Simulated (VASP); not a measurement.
The system is Ga2SnSe.

```
Ga Sn Se
1.0
    -3.04661    3.08878    6.38855
     2.98498   -3.00074    6.31447
     3.09602    3.05015   -6.34497
Ga Sn Se
4 2 2
Direct
  0.12673 0.12468 0.51340
  0.61175 0.63234 0.49433
  0.87347 0.38121 0.99558
  0.36558 0.86890 0.98095
  0.02190 0.99934 0.01647
  0.74870 0.25718 0.50024
  0.50147 0.49100 0.99313
  0.25473 0.75706 0.49694
```

The cell was built by a generator and needn't be a form met in nature.

```yaml
Program: VASP 6.6.1
Task: relaxation of cell and atoms
Functional: PBE
Potentials_or_basis: VASP PAW PBE potentials, release 64 (Ga_d, Sn_d, Se)
Cutoff: 520 eV
k_mesh: 4 × 4 × 4
Occupations: gaussian, width 0.15 eV
Spin: no spin polarisation
```

At the start: pressure -1.6 GPa; volume 29.63 Å³/atom.

Question: How do energy, volume and symmetry change on relaxing?

Answer: Over 30 steps the energy falls by 30.0 meV/atom and the volume is 28.20 Å³/atom (-4.8 %); space group C2 (No. 5, to 0.05 Å).

The path:
```csv
step,energy change (eV),largest force (eV/Å),pressure (GPa),volume (Å³)
1,0.0000,1.0603,-1.56,237.07
2,-0.1865,0.3288,-0.32,227.28
3,-0.1943,0.2669,0.42,224.03
4,-0.1953,0.2742,0.15,224.85
5,-0.1952,0.2499,0.39,224.61
6,-0.2221,0.1476,0.21,225.28
7,-0.2289,0.1529,0.16,225.72
8,-0.2292,0.1720,0.08,225.80
9,-0.2348,0.0731,0.04,226.42
10,-0.2354,0.0939,0.23,226.69
11,-0.2340,0.0665,-0.40,228.80
12,-0.2356,0.0999,-0.18,227.34
13,-0.2373,0.0707,-0.16,227.36
14,-0.2373,0.0632,-0.19,227.36
15,-0.2373,0.0680,-0.19,227.36
16,-0.2387,0.0413,0.00,226.12
17,-0.2388,0.0392,0.26,225.83
18,-0.2387,0.0663,-0.06,226.06
19,-0.2388,0.0386,0.16,225.94
20,-0.2388,0.0646,-0.04,225.99
21,-0.2393,0.0346,-0.17,225.72
22,-0.2392,0.0628,-0.10,225.46
23,-0.2389,0.0493,0.27,225.01
24,-0.2391,0.0732,0.02,225.35
25,-0.2390,0.0532,0.31,225.23
26,-0.2391,0.0686,0.10,225.32
27,-0.2395,0.0310,0.18,225.26
28,-0.2396,0.0138,0.17,225.23
29,-0.2398,0.0289,0.18,225.17
30,-0.2403,0.0275,-0.05,225.62
```

Final structure:
```
CELL_PARAMETERS angstrom
-3.03483 3.03763 6.13102
3.03147 -3.03223 6.12912
3.03324 3.03130 -6.12939
ATOMIC_POSITIONS crystal
Ga 0.12967 0.12916 0.50748
Ga 0.62138 0.63004 0.49619
Ga 0.87619 0.37840 0.00133
Ga 0.37519 0.86856 0.99105
Sn 0.00397 0.00183 0.00309
Sn 0.74661 0.25181 0.49537
Se 0.50201 0.50100 0.99962
Se 0.24931 0.75089 0.49692
```

Cost: the PBE cell relaxation behind this (8 atoms in its input) needed 29 min on 4 MPI ranks of Intel Xeon Platinum 8488C (Sapphire Rapids). Command: `mpirun -np 4 vasp_std > vasp.out`. The host was shared with other jobs, which can slow a run.

Refining the calculation:

The output of the VASP run above holds a warning:

```
You have a (more or less) 'small supercell' and for smaller cells
it is recommended to use the reciprocal-space projection scheme!
The real-space optimization is not efficient for small cells and it
is also less accurate ...
Therefore, set LREAL=.FALSE. in the INCAR file.
```

LREAL = Auto evaluates the projectors on a real-space grid. That approximation is meant to save time in large cells, and LREAL = .FALSE. avoids its error.

The run was repeated with this line in the INCAR, all else as before:

```
LREAL = .FALSE.
```

The warning no longer appears.

|  | first run | second run |
| --- | --- | --- |
| relaxed volume per atom (Å³) | 28.20 | 28.23 |
| gap on the k mesh (eV) | 0.16 | 0.16 |

Here the values hardly move, which could only be known by checking.

Both runs used VASP 6.6.1, the later one in a build with local bug fixes. The second took 91 min on one core of an Intel Xeon Platinum 8375C, on a shared host.
